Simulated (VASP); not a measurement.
# NiS: the relaxed cell at several levels of theory, part 2 of 3

Which functional gives which lattice for NiS? The starting structure is a measured crystal structure from the Crystallography Open Database. The first relaxation on each setting starts from this cell expanded by 3 % in volume.

VASP 6.6.1.

Results so far: PBEsol 12.73 Å³ an atom; LDA 12.39 Å³ an atom; PBE 13.36 Å³ an atom.

## 5. Relaxation with PBEsol + D3(BJ)

Level of this step: PBEsol with D3(BJ), spin-polarised from an antiferromagnetic start; plane waves and PAW (Ni, S) (VASP).

D3 with Becke-Johnson damping keeps a finite attraction at short range. This run starts from the cell of an earlier relaxation, which isn't shown; the restart sets up the plane waves anew.

Contents of INCAR:

```
SYSTEM = NiS
PREC = Accurate
ENCUT = 450
EDIFF = 1E-06
NELM = 100
ISMEAR = 1
SIGMA = 0.15
LREAL = .FALSE.
ALGO = Normal
GGA = PS
IVDW = 12
NBANDS = 24
ISPIN = 2
MAGMOM = 1 -1 0 0
LMAXMIX = 4
LORBIT = 11
LWAVE = .FALSE.
LCHARG = .FALSE.
KPAR = 4
IBRION = 2
NSW = 50
ISIF = 3
EDIFFG = -0.004
```

Contents of POSCAR:

```
NiS
1.0
    3.3726407576      0.0000000000      0.0000000000
   -1.6863203788      2.9207925739      0.0000000000
    0.0000000000      0.0000000000      5.0401303257
Ni S
2 2
Direct
    0.0000000000      0.0000000000      0.5000000000
    0.0000000000      0.0000000000      0.0000000000
    0.6666666667      0.3333333333      0.7500000000
    0.3333333333      0.6666666667      0.2500000000
```

Contents of KPOINTS:

```
Automatic mesh
0
Gamma
12 12 8
0 0 0
```

The projector-augmented-wave data sets are Ni and S (PBE family, release 64).

Launch:

```console
mpirun -np 4 vasp_std
```

Log:

```text
[banner, memory and clock lines left out]
running    4 mpi-ranks, on    1 nodes
[...]
[... a notice as in an earlier step ...]

 LDA part: xc-table for (Slater+PW92), standard interpolation
 POSCAR, INCAR and KPOINTS ok, starting setup
[...]
entering main loop
       N       E                     dE             d eps       ncg     rms          rms(c)
DAV:   1     0.198424988797E+03    0.19842E+03   -0.12994E+04  9176   0.141E+03
DAV:   2    -0.816054846186E+01   -0.20659E+03   -0.19242E+03  9664   0.304E+02
DAV:   3    -0.242595646124E+02   -0.16099E+02   -0.15409E+02 11472   0.953E+01
DAV:   4    -0.247331464960E+02   -0.47358E+00   -0.47250E+00 10656   0.165E+01
[...]
DAV:  14    -0.225235102205E+02    0.22232E-05   -0.13966E-06  8352   0.167E-02    0.219E-02
DAV:  15    -0.225235077037E+02    0.25168E-05   -0.40139E-06 11368   0.286E-02    0.677E-03
DAV:  16    -0.225235076865E+02    0.17136E-07   -0.14661E-06  6840   0.112E-02
   1 F= -.24033665E+02 E0= -.24033301E+02  d E =-.240337E+02  mag=    -0.0000
[...]
N       E                     dE             d eps       ncg     rms          rms(c)
DAV:   1    -0.225224140413E+02    0.10937E-02   -0.56338E-03  9960   0.110E+00    0.200E-01
DAV:   2    -0.225225809621E+02   -0.16692E-03   -0.42998E-03 10368   0.141E+00    0.202E-01
DAV:   3    -0.225219370126E+02    0.64395E-03   -0.14081E-03 10384   0.869E-01    0.472E-02
DAV:   4    -0.225219164379E+02    0.20575E-04   -0.12447E-04 10608   0.781E-02    0.211E-02
DAV:   5    -0.225219145232E+02    0.19147E-05   -0.40260E-06 10888   0.268E-02    0.134E-02
DAV:   6    -0.225219143915E+02    0.13171E-06   -0.20266E-06  6344   0.119E-02
   2 F= -.24033664E+02 E0= -.24033296E+02  d E =0.169097E-05  mag=     0.0000
 trial-energy change:    0.000002  1 .order   -0.000022   -0.000035   -0.000008
 step:   1.3082(harm=  1.3082)  dis= 0.00000  next Energy=   -24.033688 (dE=-0.232E-04)
 reached required accuracy - stopping structural energy minimisation
```

The job ended after 2 min (4 MPI ranks of AMD EPYC 7R43, shared host; peak memory 0.96 GiB).

Parts of OUTCAR (step 5):

```text
 Edisp (eV)   -1.51016

 Edisp (eV)   -1.51175

  Total      -0.00622    -0.00622    -0.00940     0.00000     0.00000     0.00000
  in kB      -0.20080    -0.20080    -0.30370     0.00000     0.00000     0.00000
  external pressure =       -0.24 kB  Pullay stress =        0.00 kB

 POSITION                                       TOTAL-FORCE (eV/Angst)
 -----------------------------------------------------------------------------------
     -0.00000      0.00000      2.51901        -0.000000      0.000000      0.000000
     -0.00000      0.00000      5.03801        -0.000000      0.000000      0.000000
      1.68572      0.97325      3.77851         0.000000     -0.000000      0.000000
     -0.00000      1.94650      1.25950        -0.000000      0.000000     -0.000000
 -----------------------------------------------------------------------------------
    total drift:                               -0.000000      0.000000      0.000000

  FREE ENERGIE OF THE ION-ELECTRON SYSTEM (eV)
  ---------------------------------------------------
  free  energy   TOTEN  =       -24.0336635816 eV

  energy  without entropy=      -24.0325623148  energy(sigma->0) =      -24.03329649

 magnetization (x)
# of ion       s       p       d       tot
------------------------------------------
    1        0.000   0.000   0.000   0.000
    2       -0.000  -0.000  -0.000  -0.000
    3        0.000   0.000   0.000   0.000
    4        0.000   0.000   0.000   0.000
--------------------------------------------------
tot          0.000   0.000   0.000   0.000

[... 2 parts as in an earlier step ...]

[... 2 further parts left out ...]
[key lines of the parts left out:]
E-fermi :   9.8093
```

With PBEsol + D3(BJ) the relaxed cell holds 12.398 Å³ an atom, -9.54 % against the measured cell, with a = 3.371 Å and c = 5.038 Å. That is -2.64 % from PBEsol.

## 6. Relaxation with r2SCAN

r2SCAN adds the kinetic-energy density, costs more than a GGA and is run with LASPH.

Changes to INCAR since step 5:

```diff
@@ -9,4 +9,4 @@
 ALGO = Normal
-GGA = PS
-IVDW = 12
+METAGGA = R2SCAN
+LASPH = .TRUE.
 NBANDS = 24
```

Contents of POSCAR:

```
NiS
1.0
    3.4735566703      0.0000000000      0.0000000000
   -1.7367783352      3.0081883180      0.0000000000
    0.0000000000      0.0000000000      5.4043876045
Ni S
2 2
Direct
    0.0000000000      0.0000000000      0.5000000000
    0.0000000000      0.0000000000      0.0000000000
    0.6666666667      0.3333333333      0.7500000000
    0.3333333333      0.6666666667      0.2500000000
```

KPOINTS is that of step 5.

Launch:

```console
mpirun -np 4 vasp_std
```

Log:

```text
[banner, memory and clock lines left out]
running    4 mpi-ranks, on    1 nodes
[...]
[... a notice as in an earlier step ...]

 LDA part: xc-table for (None), standard interpolation
 POSCAR, INCAR and KPOINTS ok, starting setup
[...]
entering main loop
       N       E                     dE             d eps       ncg     rms          rms(c)
DAV:   1     0.176017372394E+03    0.17602E+03   -0.13236E+04  9176   0.140E+03
DAV:   2    -0.316883036608E+02   -0.20771E+03   -0.19386E+03  9664   0.303E+02
DAV:   3    -0.481515137312E+02   -0.16463E+02   -0.15830E+02 11440   0.972E+01
DAV:   4    -0.486295915577E+02   -0.47808E+00   -0.47711E+00 10688   0.167E+01
[...]
DAV:  16    -0.418519575547E+02   -0.14492E-04   -0.60351E-06 11456   0.676E-02    0.132E-02
DAV:  17    -0.418519665881E+02   -0.90334E-05   -0.39650E-06 10944   0.378E-02    0.753E-03
DAV:  18    -0.418519668860E+02   -0.29785E-06   -0.13110E-06  6120   0.111E-02
   1 F= -.41851967E+02 E0= -.41852459E+02  d E =-.418520E+02  mag=    -0.0000
[...]
DAV:  12    -0.418535857413E+02   -0.28317E-06   -0.14069E-07  5128   0.445E-03
   2 F= -.41853586E+02 E0= -.41854048E+02  d E =-.161886E-02  mag=     0.0000
 trial-energy change:   -0.001619  1 .order   -0.001596   -0.005358    0.002165
 step:   0.7158(harm=  0.7122)  dis= 0.00000  next Energy=   -41.853893 (dE=-0.193E-02)
[...]
N       E                     dE             d eps       ncg     rms          rms(c)
DAV:   1    -0.418590004067E+02   -0.54149E-02   -0.67194E-02  9216   0.411E+00    0.640E-01
DAV:   2    -0.418562040134E+02    0.27964E-02   -0.31452E-02  9800   0.456E+00    0.627E-01
DAV:   3    -0.418541261326E+02    0.20779E-02   -0.54733E-03 10664   0.217E+00    0.170E-01
DAV:   4    -0.418540033732E+02    0.12276E-03   -0.95103E-04 12824   0.461E-01    0.102E-01
[...]
DAV:   8    -0.418539049682E+02    0.55093E-05   -0.12111E-06  5144   0.157E-02    0.945E-03
DAV:   9    -0.418539062569E+02   -0.12886E-05   -0.61860E-07  5192   0.126E-02    0.362E-03
DAV:  10    -0.418539068673E+02   -0.61042E-06   -0.46356E-07  4936   0.579E-03
   3 F= -.41853907E+02 E0= -.41854378E+02  d E =-.193998E-02  mag=     0.0000
[...]
reached required accuracy - stopping structural energy minimisation
```

It took 8.7 min on 4 MPI ranks; peak memory 1.1 GiB.

From OUTCAR (step 6):

```text
  Total       -0.0154058     -0.0154058     -0.0103428      0.0000000      0.0000000      0.0000000
  in kB       -0.4414667     -0.4414667     -0.2963831      0.0000000      0.0000000      0.0000000
  external PRESSURE =      -0.3931055 kB  Pullay stress =       0.0000000 kB

 POSITION                                       TOTAL-FORCE (eV/Angst)
 -----------------------------------------------------------------------------------
     -0.00000      0.00000      2.69386         0.000000     -0.000000      0.000000
      0.00000      0.00000      0.00000         0.000000     -0.000000      0.000000
      1.73081      0.99928      4.04080        -0.000000     -0.000000      0.000000
     -0.00000      1.99857      1.34693         0.000000      0.000000     -0.000000
 -----------------------------------------------------------------------------------
    total drift:                               -0.000000      0.000000      0.000000

  FREE ENERGIE OF THE ION-ELECTRON SYSTEM (eV)
  ---------------------------------------------------
  free  energy   TOTEN  =       -41.8539068673 eV

  energy  without entropy=      -41.8553214454  energy(sigma->0) =      -41.85437839

 magnetization (x)
# of ion       s       p       d       tot
------------------------------------------
    1       -0.010  -0.022   1.179   1.147
    2        0.010   0.022  -1.179  -1.147
    3        0.000   0.000   0.000   0.000
    4        0.000   0.000   0.000   0.000
--------------------------------------------------
tot          0.000   0.000   0.000   0.000

[... 2 parts as in an earlier step ...]

[... 2 further parts left out ...]
[key lines of the parts left out:]
E-fermi :   7.8529
```

With r2SCAN the relaxed cell holds 13.978 Å³ an atom, +1.98 % against the measured cell, with a = 3.462 Å and c = 5.388 Å. That is +9.76 % from PBEsol.

## 7. Relaxation with PBEsol+U (Ni d 6.2 eV)

The U is chosen by hand, not computed for this crystal, and pushes the named shell towards whole occupations.

Changes to INCAR since step 6:

```diff
@@ -9,4 +9,3 @@
 ALGO = Normal
-METAGGA = R2SCAN
-LASPH = .TRUE.
+GGA = PS
 NBANDS = 24
@@ -14,2 +13,9 @@
 MAGMOM = 1 -1 0 0
+LDAU = .TRUE.
+LDAUTYPE = 2
+LDAUL = 2 -1
+LDAUU = 6.2 0
+LDAUJ = 0 0
+LDAUPRINT = 1
+LASPH = .TRUE.
 LMAXMIX = 4
```

POSCAR is that of step 6.

KPOINTS is that of step 6.

Launch:

```console
mpirun -np 4 vasp_std
```

Log:

```text
[... set-up lines as in an earlier step ...]
 entering main loop
       N       E                     dE             d eps       ncg     rms          rms(c)
DAV:   1     0.199466971375E+03    0.19947E+03   -0.13138E+04  9192   0.138E+03
DAV:   2     0.160656336832E+01   -0.19786E+03   -0.18557E+03  9760   0.293E+02
DAV:   3    -0.150387648725E+02   -0.16645E+02   -0.16148E+02 11264   0.101E+02
DAV:   4    -0.154377832084E+02   -0.39902E+00   -0.39841E+00 10824   0.155E+01
[...]
DAV:  15    -0.168985394285E+02   -0.58422E-04   -0.24235E-04 15928   0.348E-01    0.301E-02
DAV:  16    -0.168985480968E+02   -0.86683E-05   -0.11884E-04 10192   0.115E-01    0.312E-02
DAV:  17    -0.168985482619E+02   -0.16515E-06   -0.40789E-06  9856   0.150E-02
   1 F= -.16898548E+02 E0= -.16898769E+02  d E =-.168985E+02  mag=    -0.0000
[... from here on, the cycles between the ionic steps are left out ...]
   2 F= -.16911140E+02 E0= -.16911405E+02  d E =-.125915E-01  mag=    -0.0000
   3 F= -.16912140E+02 E0= -.16912402E+02  d E =-.135916E-01  mag=    -0.0000
   4 F= -.16912138E+02 E0= -.16912400E+02  d E =-.135897E-01  mag=     0.0000
   5 F= -.16912516E+02 E0= -.16912783E+02  d E =-.377652E-03  mag=    -0.0000
   6 F= -.16912671E+02 E0= -.16912941E+02  d E =-.533165E-03  mag=    -0.0000
   7 F= -.16912674E+02 E0= -.16912944E+02  d E =-.535997E-03  mag=    -0.0000
   8 F= -.16912673E+02 E0= -.16912943E+02  d E =-.534963E-03  mag=    -0.0000
   9 F= -.16912574E+02 E0= -.16912845E+02  d E =0.986381E-04  mag=    -0.0000
  10 F= -.16912674E+02 E0= -.16912944E+02  d E =-.151342E-05  mag=    -0.0000
  11 F= -.16912675E+02 E0= -.16912945E+02  d E =-.207917E-05  mag=    -0.0000
  12 F= -.16912675E+02 E0= -.16912945E+02  d E =-.186324E-05  mag=    -0.0000
  13 F= -.16912675E+02 E0= -.16912945E+02  d E =-.206240E-05  mag=     0.0000
  14 F= -.16912675E+02 E0= -.16912945E+02  d E =-.186465E-05  mag=     0.0000
  15 F= -.16912660E+02 E0= -.16912929E+02  d E =0.152794E-04  mag=    -0.0000
  16 F= -.16912675E+02 E0= -.16912945E+02  d E =-.296302E-06  mag=     0.0000
[...]
reached required accuracy - stopping structural energy minimisation
```

It took 5.5 min on 4 MPI ranks; peak memory 1.1 GiB.

From OUTCAR (step 7):

```text
  Total        0.0004331      0.0004331     -0.0129479     -0.0000000      0.0000000     -0.0000000
  in kB        0.0126146      0.0126146     -0.3771596     -0.0000000      0.0000000     -0.0000000
  external PRESSURE =      -0.1173101 kB  Pullay stress =       0.0000000 kB

 POSITION                                       TOTAL-FORCE (eV/Angst)
 -----------------------------------------------------------------------------------
      0.00000     -0.00000      2.69943         0.000000      0.000000     -0.000000
     -0.00000      0.00000      0.00000         0.000000     -0.000000     -0.000000
      1.71493      0.99012      4.04914        -0.000000      0.000000      0.000000
     -0.00000      1.98023      1.34971        -0.000000     -0.000000     -0.000000
 -----------------------------------------------------------------------------------
    total drift:                               -0.000000      0.000000     -0.000000

  FREE ENERGIE OF THE ION-ELECTRON SYSTEM (eV)
  ---------------------------------------------------
  free  energy   TOTEN  =       -16.9126751177 eV

  energy  without entropy=      -16.9134848818  energy(sigma->0) =      -16.91294504

 magnetization (x)
# of ion       s       p       d       tot
------------------------------------------
    1       -0.005  -0.014   1.428   1.409
    2        0.005   0.014  -1.428  -1.409
    3        0.000   0.000   0.000   0.000
    4        0.000   0.000   0.000   0.000
--------------------------------------------------
tot          0.000  -0.000   0.000   0.000

[... 2 parts as in an earlier step ...]

[... 2 further parts left out ...]
[key lines of the parts left out:]
E-fermi :   7.7793
```

Logs of long relaxations may skip ionic steps without a mark.

With PBEsol+U (Ni d 6.2 eV) the relaxed cell holds 13.751 Å³ an atom, +0.32 % against the measured cell, with a = 3.430 Å and c = 5.399 Å. That is +7.98 % from PBEsol.

## 8. Relaxation with LDA+U (Ni d 6.2 eV)

This run starts from the cell of an earlier relaxation, which isn't shown; the restart sets up the plane waves anew.

Changes to INCAR since step 7:

```diff
@@ -9,3 +9,3 @@
 ALGO = Normal
-GGA = PS
+GGA = CA
 NBANDS = 24
```

Contents of POSCAR:

```
NiS
1.0
    3.3781486558      0.0000000000      0.0000000000
   -1.6890743279      2.9255625537      0.0000000000
    0.0000000000      0.0000000000      5.2245471219
Ni S
2 2
Direct
    0.0000000000      0.0000000000      0.5000000000
    0.0000000000      0.0000000000      0.0000000000
    0.6666666667      0.3333333333      0.7500000000
    0.3333333333      0.6666666667      0.2500000000
```

KPOINTS is that of step 7.

PAW data sets: Ni and S (LDA family, release 64).

Launch:

```console
mpirun -np 4 vasp_std
```

Log:

```text
[... set-up lines as in an earlier step ...]
 entering main loop
       N       E                     dE             d eps       ncg     rms          rms(c)
DAV:   1     0.202614756596E+03    0.20261E+03   -0.13270E+04  9224   0.142E+03
DAV:   2     0.250499151994E+00   -0.20236E+03   -0.18957E+03  9672   0.301E+02
DAV:   3    -0.169844883720E+02   -0.17235E+02   -0.16693E+02 11184   0.103E+02
DAV:   4    -0.174091988636E+02   -0.42471E+00   -0.42388E+00 10848   0.161E+01
[...]
DAV:  15    -0.181060884275E+02   -0.19056E-04   -0.94156E-05 13328   0.329E-01    0.270E-02
DAV:  16    -0.181060944046E+02   -0.59771E-05   -0.43828E-05 10680   0.737E-02    0.146E-02
DAV:  17    -0.181060945704E+02   -0.16582E-06   -0.22374E-06  9008   0.436E-02
   1 F= -.18106095E+02 E0= -.18106368E+02  d E =-.181061E+02  mag=    -0.0000
[... from here on, the cycles between the ionic steps are left out ...]
   2 F= -.18106163E+02 E0= -.18106436E+02  d E =-.683248E-04  mag=    -0.0000
   3 F= -.18106164E+02 E0= -.18106438E+02  d E =-.695438E-04  mag=     0.0000
   4 F= -.18106153E+02 E0= -.18106427E+02  d E =-.587585E-04  mag=     0.0000
   5 F= -.18106160E+02 E0= -.18106434E+02  d E =-.655701E-04  mag=     0.0000
   6 F= -.18106163E+02 E0= -.18106436E+02  d E =-.679784E-04  mag=     0.0000
   7 F= -.18106163E+02 E0= -.18106437E+02  d E =-.686903E-04  mag=     0.0000
[...]
reached required accuracy - stopping structural energy minimisation
```

Run time: 2.1 min. Hardware: 4 MPI ranks; peak memory 0.92 GiB.

From OUTCAR (step 8):

```text
  Total        0.0123853      0.0123853     -0.0001906      0.0000000      0.0000000      0.0000000
  in kB        0.3849627      0.3849627     -0.0059249      0.0000000      0.0000000      0.0000000
  external PRESSURE =       0.2546668 kB  Pullay stress =       0.0000000 kB

 POSITION                                       TOTAL-FORCE (eV/Angst)
 -----------------------------------------------------------------------------------
      0.00000      0.00000      2.61061         0.000000      0.000000     -0.000000
      0.00000      0.00000      0.00000         0.000000      0.000000     -0.000000
      1.68818      0.97467      3.91591        -0.000000      0.000000     -0.000000
     -0.00000      1.94934      1.30530        -0.000000     -0.000000      0.000000
 -----------------------------------------------------------------------------------
    total drift:                               -0.000000      0.000000      0.000000

  FREE ENERGIE OF THE ION-ELECTRON SYSTEM (eV)
  ---------------------------------------------------
  free  energy   TOTEN  =       -18.1061632607 eV

  energy  without entropy=      -18.1069843607  energy(sigma->0) =      -18.10643696

 magnetization (x)
# of ion       s       p       d       tot
------------------------------------------
    1       -0.007  -0.017   1.248   1.224
    2        0.007   0.017  -1.248  -1.224
    3        0.000   0.000   0.000   0.000
    4        0.000   0.000   0.000   0.000
--------------------------------------------------
tot          0.000  -0.000  -0.000  -0.000

[... 2 parts as in an earlier step ...]

[... 2 further parts left out ...]
[key lines of the parts left out:]
E-fermi :   8.6775
```

With LDA+U (Ni d 6.2 eV) the relaxed cell holds 12.887 Å³ an atom, -5.98 % against the measured cell, with a = 3.376 Å and c = 5.221 Å. That is +1.19 % from PBEsol.

## A fault in the set-up: a metal's smearing on a cell with a gap

The input of the cell relaxation in step 6 has Methfessel-Paxton smearing (ISMEAR = 1) with a width of 0.15 eV, which is meant for metals. Its occupations overshoot, going below zero and above one, so in a cell with a gap it can move charge between the band edges and put the Fermi level inside a band. That happened here, so the run was taken for a metal, although its levels hold a gap.

The rerun has a narrow Gaussian smearing. Changes to INCAR:

```diff
-ISMEAR = 1
+ISMEAR = 0
-SIGMA = 0.15
+SIGMA = 0.01
```

Started by `mpirun -np 4 vasp_std`, it ends with:

```text
DAV:   4    -0.418541543859E+02    0.22730E-05   -0.66566E-06 12128   0.380E-02    0.869E-03
DAV:   5    -0.418541554585E+02   -0.10727E-05   -0.18160E-06  5264   0.192E-02    0.573E-03
DAV:   6    -0.418541563970E+02   -0.93849E-06   -0.22293E-07  4944   0.563E-03
   4 F= -.41854156E+02 E0= -.41854156E+02  d E =-.191238E-02  mag=    -0.0000
 curvature:  -0.32 expect dE=-0.326E-06 dE for cont linesearch -0.143E-06
 trial: gam= 0.00000 g(F)=  0.788E-48 g(S)=  0.101E-05 ort =-0.485E-04 (trialstep = 0.948E+00)
 search vector abs. value=  0.101E-05
 reached required accuracy - stopping structural energy minimisation
```

The runs side by side:

| run | ISMEAR | SIGMA (eV) | energy (eV) | gap (eV) | volume (Å³/atom) | lattice constant c (Å) | wall time |
| --- | --- | --- | --- | --- | --- | --- | --- |
| first run | 1 | 0.15 | -41.8544 | 0.000 | 13.978 | 5.388 | 8.7 min |
| test | 0 | 0.02 | -41.8542 | 0.586 | 13.974 | 5.387 | 3.4 min |
| rerun | 0 | 0.01 | -41.8542 | 0.586 | 13.974 | 5.387 | 3.3 min |

The last two rows agree within 0.0001 eV, 0.001 Å³/atom and 0.001 Å, so these results are converged in this setting to about that. The first run was on 4 MPI ranks of AMD EPYC 7R43 (Zen 3), shared host. The new runs used another build of VASP 6.6.1, on 4 MPI ranks of AMD EPYC (Zen 4) in a virtual machine, shared host.

Other runs of this study shared this setting, and were rerun too:

| run | quantity | first | rerun | wall time, on various hosts |
| --- | --- | --- | --- | --- |
| PBEsol+U cell relaxation (step 7) | volume (Å³/atom) | 13.751 | 13.746 | 5.5 min (4 ranks) → 1.7 min (4 ranks) |
|  | lattice constant c (Å) | 5.399 | 5.397 |  |
| LDA+U cell relaxation (step 8) | energy (eV) | -18.1064 | -18.1065 | 2.1 min (4 ranks) → 1.9 min (4 ranks) |
|  | volume (Å³/atom) | 12.887 | 12.887 |  |

So the cell isn't a metal: with the narrow smearing the Fermi level lies in a gap of 0.586 eV. The new values replace the first ones. The other numbers above are still those of the first settings.

(Part 2 of 3 ends here.)

[Lines on the potential files, build, host, timing and source positions are cut from VASP's logs without a mark.]

[Logs are printed without paths, hosts, clocks, repeated set-up lines and the standing remarks that a program may print on its own settings, such as how far it seeks lower states.]

[Hosts, paths, dates, database ids (printed as entryN), source tags and the programs' standing remarks are cut or masked in the printed files.]
